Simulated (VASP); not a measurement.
A run of VASP 6.6.1 is set up as follows.

Contents of INCAR:

```
SYSTEM = Re
  PREC = Accurate
  ENCUT = 520
  EDIFF = 1E-6
  ISMEAR = 1
  SIGMA = 0.1
  LREAL = .FALSE.
  LASPH = .TRUE.
  NELM = 120
  ALGO = Normal
  ISIF = 3
  LWAVE = .FALSE.
  LCHARG = .FALSE.
  GGA = PS
  IBRION = 2
  NSW = 90
  EDIFFG = -0.01
  LATTICE_CONSTRAINTS = .FALSE. .FALSE. .TRUE.
  KPAR = 2
```

File KPOINTS:

```
regular mesh
0
G
  19 19 5
  0 0 0
```

The input POSCAR:

```
Re
1.0
    2.7524278400      0.0000000000      0.0000000000
   -1.3762139200      2.3836724200      0.0000000000
    0.0000000000      0.0000000000     17.7511650800
Re
8
Direct
    0.0000000000      0.0000000000      0.0000000000
    0.3333330000      0.6666670000      0.1250000000
    0.0000000000      0.0000000000      0.2500000000
    0.3333330000      0.6666670000      0.3750000000
    0.0000000000      0.0000000000      0.5000000000
    0.3333330000      0.6666670000      0.6250000000
    0.0000000000      0.0000000000      0.7500000000
    0.3333330000      0.6666670000      0.8750000000
```

Potentials or basis: VASP PAW PBE potentials, release 64 (Re).

The run is started by

```sh
$ cat potpaw_PBE.64/Re/POTCAR > POTCAR
$ mpirun -np 2 vasp_std > vasp.out
```

(1) Estimate the relaxed cell.

(2) What does it give for the relaxed volume?

(3) What does it give for the space group after relaxing (to 0.05 Å)?

## Answers

(1) a = 2.752 Å, b = 2.752 Å, c = 17.759 Å, α = 90.00°, β = 90.00°, γ = 120.00°.

(2) 14.56 Å³/atom.

(3) P6_3/mmc (No. 194).

Caveat: the PAW data sets were made with another functional, which shifts forces and pressure a little.

Run time: the PBEsol cell relaxation behind this (8 atoms in its input) took 14 min (wall time) on 2 MPI ranks of Intel Xeon Platinum 8488C (Sapphire Rapids). The host was shared with other jobs.

Checking the settings:

The output of the VASP run above holds a warning:

```
Your highest band is occupied at some k-points! Unless you are
performing a calculation for an insulator or semiconductor, without
unoccupied bands, you have included TOO FEW BANDS!! Please increase
the parameter NBANDS in file INCAR to ensure that the highest band
is unoccupied at all k-points. It is always recommended to include
a few unoccupied bands to accelerate the convergence of
molecular-dynamics runs (even for insulators or semiconductors),
since the presence of unoccupied bands improves wavefunction
prediction and helps to suppress 'band-crossings'.
```

With 33 bands the highest one wasn't always empty. A run without an empty band can't tell whether further states should be occupied, and if they should, its results are off.

The run was repeated with this line in the INCAR, and nothing else changed:

```
NBANDS = 47
```

The warning no longer appears.

|  | first run | second run |
| --- | --- | --- |
| relaxed volume per atom (Å³) | 14.56 | 14.56 |

Here the values hardly move, which could only be known by checking. Both runs hold part of the cell fixed (LATTICE_CONSTRAINTS).

Both runs used VASP 6.6.1, the later one in a build with local bug fixes. The second took 9.1 min on one core of an Intel Xeon 6975P-C, on a shared host.
